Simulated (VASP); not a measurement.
# Pt in VASP: notebook

The runs below take Pt through relaxation of cell and atoms, single point, with PBE.

All numbers are computed with VASP 6.6.1; they aren't measurements. Logs are shortened: lines on timing, memory, paths and dates and some standing lists are left out, and cuts for length are marked.

### Step 1. The cell of the first run

The cell holds a slab with vacuum, 1 atom: a = 2.720 Å, b = 2.720 Å, c = 22.000 Å, α = 90.00°, β = 90.00°, γ = 120.00°.

### Step 2. Relaxation of cell and atoms, PBE

File INCAR:

```
SYSTEM = Pt
ALGO = Normal ; DIPOL = 0.5 0.5 0.500
EDIFF = 1E-7 ; EDIFFG = -0.01
ENCUT = 500 ; GGA = PE
GGA_COMPAT = .False. ; IBRION = 2
IDIPOL = 3 ; ISIF = 3
ISMEAR = -1 ; LASPH = .True.
LCHARG = .False. ; LDIPOL = .True.
LREAL = .False. ; LWAVE = .False.
NELM = 120 ; NELMDL = -8
NELMIN = 4 ; NSW = 80
PREC = Accurate ; SIGMA = 0.05
```

File KPOINTS:

```
k-points
0
Gamma
  15 15 1
  0 0 0
```

File POSCAR:

```
Pt
1.0
    2.7200000000      0.0000000000      0.0000000000
   -1.3600000000      2.3555890983      0.0000000000
    0.0000000000      0.0000000000     22.0000000000
Pt
1
Direct
    0.0000000000      0.0000000000      0.5000000000
```

Potentials or basis: VASP PAW PBE potentials, release 64 (Pt).

Run with:

```console
$ cat potpaw_PBE.64/Pt/POTCAR > POTCAR
$ mpirun -np 1 vasp_std > vasp.out
```

OUTCAR:

```text
SYSTEM = Pt
   EDIFF = 1E-7
   EDIFFG = -0.01
   ENCUT = 500
   GGA = PE
   IBRION = 2
   ISIF = 3
   ISMEAR = -1
   LASPH = .True.
   LREAL = .False.
   NELM = 120
   NELMDL = -8
   NELMIN = 4
   NSW = 80
   PREC = Accurate

 ion  position               nearest neighbor table
   1  0.000  0.000  0.500-

  LATTYP: Found a hexagonal cell.
 ALAT       =     2.7200000000
 C/A-ratio  =     8.0882352941

  Lattice vectors:

 A1 = (   2.7200000000,   0.0000000000,   0.0000000000)
 A2 = (  -1.3600000000,   2.3555890983,   0.0000000000)
 A3 = (   0.0000000000,   0.0000000000,  22.0000000000)

Analysis of symmetry for initial positions (statically):
=====================================================================
 Subroutine PRICEL returns:
 Original cell was already a primitive cell.

 Routine SETGRP: Setting up the symmetry group for a
 hexagonal supercell.

 Subroutine GETGRP returns: Found 24 space group operations
 (whereof 24 operations were pure point group operations)
 out of a pool of 24 trial point group operations.

The static configuration has the point symmetry D_6h.

Analysis of symmetry for dynamics (positions and initial velocities):
=====================================================================
 Subroutine PRICEL returns:
 Original cell was already a primitive cell.

 Routine SETGRP: Setting up the symmetry group for a
 hexagonal supercell.

 Subroutine GETGRP returns: Found 24 space group operations
 (whereof 24 operations were pure point group operations)
 out of a pool of 24 trial point group operations.

The dynamic configuration has the point symmetry D_6h.

 Subroutine INISYM returns: Found 24 space group operations
 (whereof 24 operations are pure point group operations),
 and found     1 'primitive' translations

----------------------------------------------------------------------------------------

                                     Primitive cell

  volume of cell :     140.9585

  direct lattice vectors                    reciprocal lattice vectors
     2.720000000  0.000000000  0.000000000     0.367647059  0.212261128  0.000000000
    -1.360000000  2.355589098  0.000000000     0.000000000  0.424522257  0.000000000
     0.000000000  0.000000000 22.000000000     0.000000000  0.000000000  0.045454545

  length of vectors
     2.720000000  2.720000000 22.000000000     0.424522257  0.424522257  0.045454545

  position of ions in fractional coordinates (direct lattice)
     0.000000000  0.000000000  0.500000000

  ion indices of the primitive-cell ions
   primitive index   ion index
                 1           1

----------------------------------------------------------------------------------------

 KPOINTS: k-points

Automatic generation of k-mesh.
 Grid dimensions read from file:
 generate k-points for:   15   15    1

 Generating k-lattice:

  Cartesian coordinates                     Fractional coordinates (reciprocal lattice)
     0.024509804  0.014150742  0.000000000     0.066666667  0.000000000  0.000000000
     0.000000000  0.028301484  0.000000000     0.000000000  0.066666667  0.000000000
     0.000000000  0.000000000  0.045454545     0.000000000  0.000000000  1.000000000

  Length of vectors
     0.028301484  0.028301484  0.045454545

  Shift w.r.t. Gamma in fractional coordinates (k-lattice)
     0.000000000  0.000000000  0.000000000

 Subroutine IBZKPT returns following result:
 ===========================================

 Found     27 irreducible k-points:

 Following reciprocal coordinates:
            Coordinates               Weight
  0.000000  0.000000  0.000000      1.000000
  0.066667  0.000000  0.000000      6.000000
  0.133333 -0.000000  0.000000      6.000000
  0.200000 -0.000000  0.000000      6.000000
  0.266667 -0.000000  0.000000      6.000000
  0.333333 -0.000000  0.000000      6.000000
[... 16 lines left out ...]
  0.333333  0.200000  0.000000     12.000000
  0.400000  0.200000  0.000000      6.000000
 [... further k-points ...]
   k-points           NKPTS =     27   k-points in BZ     NKDIM =     27   number of bands    NBANDS=      9
   number of dos      NEDOS =    301   number of ions     NIONS =      1
   total plane-waves  NPLWV =  64000
   dimension x,y,z NGX =    20 NGY =   20 NGZ =  160
   dimension x,y,z NGXF=    40 NGYF=   40 NGZF=  320
   ions per type =               1
   NGX,Y,Z   is equivalent  to a cutoff of  12.22, 12.22, 12.09 a.u.
   NGXF,Y,Z  is equivalent  to a cutoff of  24.45, 24.45, 24.18 a.u.
 SYSTEM =  Pt
   PREC   = accura    normal or accurate (medium, high low for compatibility)
   ISTART =      0    job   : 0-new  1-cont  2-samecut
   ICHARG =      2    charge: 1-file 2-atom 10-const
   ISPIN  =      1    spin polarized calculation?
   LNONCOLLINEAR =      F non collinear calculations
   LSORBIT =      F    spin-orbit coupling
   LASPH  =      T    aspherical Exc in radial PAW
   ENCUT  =  500.0 eV  36.75 Ry    6.06 a.u.   4.96  4.96 40.11*2*pi/ulx,y,z
   NELM   =    120;   NELMIN=  4; NELMDL= -8     # of ELM steps
   EDIFF  = 0.1E-06   stopping-criterion for ELM
   LREAL  =      F    real-space projection
   EDIFFG = -.1E-01   stopping-criterion for IOM
   NSW    =     80    number of steps for IOM
   IBRION =      2    ionic relax: 0-MD 1-quasi-New 2-CG
   NFREE  =      1    steps in history (QN), initial steepest desc. (CG)
   ISIF   =      3    stress and relaxation
   ISYM   =      2    0-nonsym 1-usesym 2-fastsym
   POTIM  = 0.5000    time-step for ionic-motion
   TEBEG  =    0.0;   TEEND  =   0.0 temperature during run
   PSTRESS=    0.0 pullay stress
   NELECT =      10.0000    total number of electrons
   NUPDOWN=      -1.0000    fix difference up-down
   EMIN   =  10.00;   EMAX   =-10.00  energy-range for DOS
   EFERMI =   0.00;   METHOD = LEGACY
   ISMEAR =    -1;   SIGMA  =   0.05  broadening in eV -4-tet -1-fermi 0-gaus
   EFERMI_NEDOS =   21; number of points for ismear=-14 and -15
   IALGO  =     38    algorithm
   IMIX   =      4    mixing-type and parameters
     AMIX     =   0.40;   BMIX     =  1.00
     AMIX_MAG =   1.60;   BMIX_MAG =  1.00
  volume/ion in A,a.u.               =     140.96       951.23
  Fermi-wavevector in a.u.,A,eV,Ry     =   0.677711  1.280688  6.249048  0.459292
  Thomas-Fermi vector in A             =   1.755400
   LORBIT       =      0    0 simple, 1 ext, 2 COOP (PROOUT), +10 PAW based schemes
   GGA     = PE    functional components
   LHFCALC =     F    Hartree Fock is set to
   AEXX    =    0.0000 exact exchange contribution
   IVDW    =     0    specifies the selected vdW correction
   LEPSILON=     F    determine dielectric tensor
   LRPA    =     F    only Hartree local field effects (RPA)
 conjugate gradient relaxation of ions
 non-spin polarized calculation
  energy-cutoff  :      500.00
  volume of cell :      140.96
 maximum number of plane-waves:      3633
 NGX is ok and might be reduce to    20
   NGX =  9   NGY =  9   NGZ = 81

--------------------------------------- Ionic step        1  -------------------------------------------

 number of electron      10.0000000 magnetization

 number of electron       9.9999999 magnetization

 Free energy of the ion-electron system (eV)
  ---------------------------------------------------
  ext. energy  EPLUGINS =         0.00000000
  ---------------------------------------------------
  free energy    TOTEN  =        -5.12844907 eV

  energy without entropy =       -5.10893498  energy(sigma->0) =       -5.11869202

------------------------ aborting loop because EDIFF is reached ----------------------------------------

  FORCE on cell =-STRESS in cart. coord.  units (eV):
  Direction    XX          YY          ZZ          XY          YZ          ZX
  --------------------------------------------------------------------------------------
  -------------------------------------------------------------------------------------
  Total       -2.9645529     -2.9645529     -0.0110395      0.0000000     -0.0000000      0.0000000
  in kB      -33.6960248    -33.6960248     -0.1254782      0.0000000     -0.0000000      0.0000000
  external PRESSURE =     -22.5058426 kB  Pullay stress =       0.0000000 kB
[... 86 lines left out ...]
  FREE ENERGIE OF THE ION-ELECTRON SYSTEM (eV)
  ---------------------------------------------------
  free  energy   TOTEN  =        -5.2651127642 eV

  energy  without entropy=       -5.2499668694  energy(sigma->0) =       -5.25753982

 dipolmoment           0.000000      0.000000     -0.000000 electrons x Angstroem

[... ionic steps 4 to 21 ...]

--------------------------------------- Ionic step       22  -------------------------------------------

 number of electron      10.0000002 magnetization

------------------------ aborting loop because EDIFF is reached ----------------------------------------

  FORCE on cell =-STRESS in cart. coord.  units (eV):
  Direction    XX          YY          ZZ          XY          YZ          ZX
  --------------------------------------------------------------------------------------
  -------------------------------------------------------------------------------------
  Total       -0.0262088     -0.0262088     -0.0013191     -0.0000000     -0.0000000      0.0000000
  in kB       -0.3971501     -0.3971501     -0.0199885     -0.0000000     -0.0000000      0.0000000
  external PRESSURE =      -0.2714296 kB  Pullay stress =       0.0000000 kB
[... 55 lines left out ...]
  energy  without entropy=       -5.2540883224  energy(sigma->0) =       -5.26135783

--------------------------------------- Ionic step       24  -------------------------------------------

 number of electron      10.0000002 magnetization

 dipolmoment           0.000000     -0.000000     -0.000000 electrons x Angstroem

 Free energy of the ion-electron system (eV)
  ---------------------------------------------------
  ext. energy  EPLUGINS =         0.00000000
  ---------------------------------------------------
  free energy    TOTEN  =        -5.26864541 eV

  energy without entropy =       -5.25405943  energy(sigma->0) =       -5.26135242

 E-fermi :  -4.0358     XC(G=0):  -2.8004

 val. band max:       -4.1280791544   @ k =   0.2000   0.0667   0.0000
 cond. band min:      -4.0227934766   @ k =   0.2667   0.0667   0.0000
 fundamental gap:      0.1052856779
 Fermi energy:        -4.0357905690

 k-point     1 :       0.0000    0.0000    0.0000
  band No.  band energies     occupation
      1     -11.8733      2.00000
      2      -7.1873      2.00000
      3      -7.1873      2.00000
      4      -6.2480      2.00000
      5      -3.6425      0.00077
      6      -3.6425      0.00077
      7      -2.2955      0.00000
      8       2.1287      0.00000
      9       2.6792      0.00000
[... 265 lines left out ...]
 k-point    24 :       0.4000    0.2000    0.0000
  band No.  band energies     occupation
      1      -9.0837      2.00000
      2      -7.4379      2.00000
      3      -5.6362      2.00000
      4      -5.6337      2.00000
      5      -4.4691      1.99966
      6       2.7282      0.00000
      7       3.5889      0.00000
      8       6.4864      0.00000
      9       9.1738      0.00000

 [... further k-points ...]

------------------------ aborting loop because EDIFF is reached ----------------------------------------

 vacuum level on the upper side and lower side of the slab       (xc-potential included)        -0.068        -0.068

  FORCE on cell =-STRESS in cart. coord.  units (eV):
  Direction    XX          YY          ZZ          XY          YZ          ZX
  --------------------------------------------------------------------------------------
  -------------------------------------------------------------------------------------
  Total        0.0049382      0.0049382     -0.0012851      0.0000000      0.0000000     -0.0000000
  in kB        0.0750077      0.0750077     -0.0195201      0.0000000      0.0000000     -0.0000000
  external PRESSURE =       0.0434984 kB  Pullay stress =       0.0000000 kB

 VOLUME and BASIS-vectors are now :
 -----------------------------------------------------------------------------
  energy-cutoff  :      500.00
  volume of cell :      105.48
      direct lattice vectors                 reciprocal lattice vectors
     2.604447340 -0.000000000  0.000000000     0.383958617  0.221678611 -0.000000000
    -1.302223670  2.255517560 -0.000000000     0.000000000  0.443357222 -0.000000000
    -0.000000000  0.000000000 17.956244415    -0.000000000  0.000000000  0.055690933
[... 7 lines left out ...]
  FREE ENERGIE OF THE ION-ELECTRON SYSTEM (eV)
  ---------------------------------------------------
  free  energy   TOTEN  =        -5.2686454130 eV

  energy  without entropy=       -5.2540594289  energy(sigma->0) =       -5.26135242

 reached required accuracy - stopping structural energy minimisation

 vacuum level on the upper side and lower side of the slab         2.406         2.406
```

Run time: 8.9 min. Hardware: 1 thread of Intel Xeon (Emerald Rapids), shared host; peak memory 0.27 GiB.

Results:

| Property | Result |
| --- | --- |
| Free energy | -5.2686 eV |
| Relaxed cell | a = 2.604 Å, b = 2.604 Å, c = 17.956 Å, α = 90.00°, β = 90.00°, γ = 120.00° |
| Space group after relaxing (to 0.1 Å) | P6/mmm (No. 191) |
| Band gap on the k mesh | zero (bands 5 and 6 overlap by 1.62 eV) |

Final structure:
```cif
data_structure
_symmetry_space_group_name_H-M 'P 1'
_symmetry_Int_Tables_number 1
_cell_length_a 2.6044
_cell_length_b 2.6044
_cell_length_c 17.9562
_cell_angle_alpha 90.000
_cell_angle_beta 90.000
_cell_angle_gamma 120.000
_cell_volume 105.48
loop_
_atom_site_label
_atom_site_type_symbol
_atom_site_fract_x
_atom_site_fract_y
_atom_site_fract_z
_atom_site_occupancy
Pt1 Pt 0.00000 0.00000 0.50000 1
```

Caveat: spin-orbit coupling is left out, which moves the levels of the heavy elements.

[end of part 1 of 2]

The gap in the log of VASP goes by the Fermi energy; the results here count the filled bands.

Follow-up:

A setting needs another look in one of the VASP runs behind these results (Pt, PBE, 15×15×1 mesh). ISIF = 3 relaxes the whole cell, including the vector across the vacuum. That length has no physical value to relax to, so the relaxed volume means nothing, and if the vacuum shrinks the periodic images begin to interact. Only the in-plane vectors should relax.

So the calculation was run again with this line in the INCAR, and nothing else changed:

```
LATTICE_CONSTRAINTS = .TRUE. .TRUE. .FALSE.
```

|  | first run | second run |
| --- | --- | --- |
| length of the vector across the vacuum (Å) | 17.956 | 22.000 |
| relaxed length of the first cell vector (Å) | 2.604 | 2.604 |
| relaxed length of the second cell vector (Å) | 2.604 | 2.604 |

The first run's third vector and volume are artefacts of the relaxation. The in-plane vectors agree to 0.002 Å, so those stand.

Both runs used VASP 6.6.1, the later one in a build with local bug fixes that don't change this comparison. The second took 60 s on one core of an Intel Xeon 6975P-C, on a shared host.
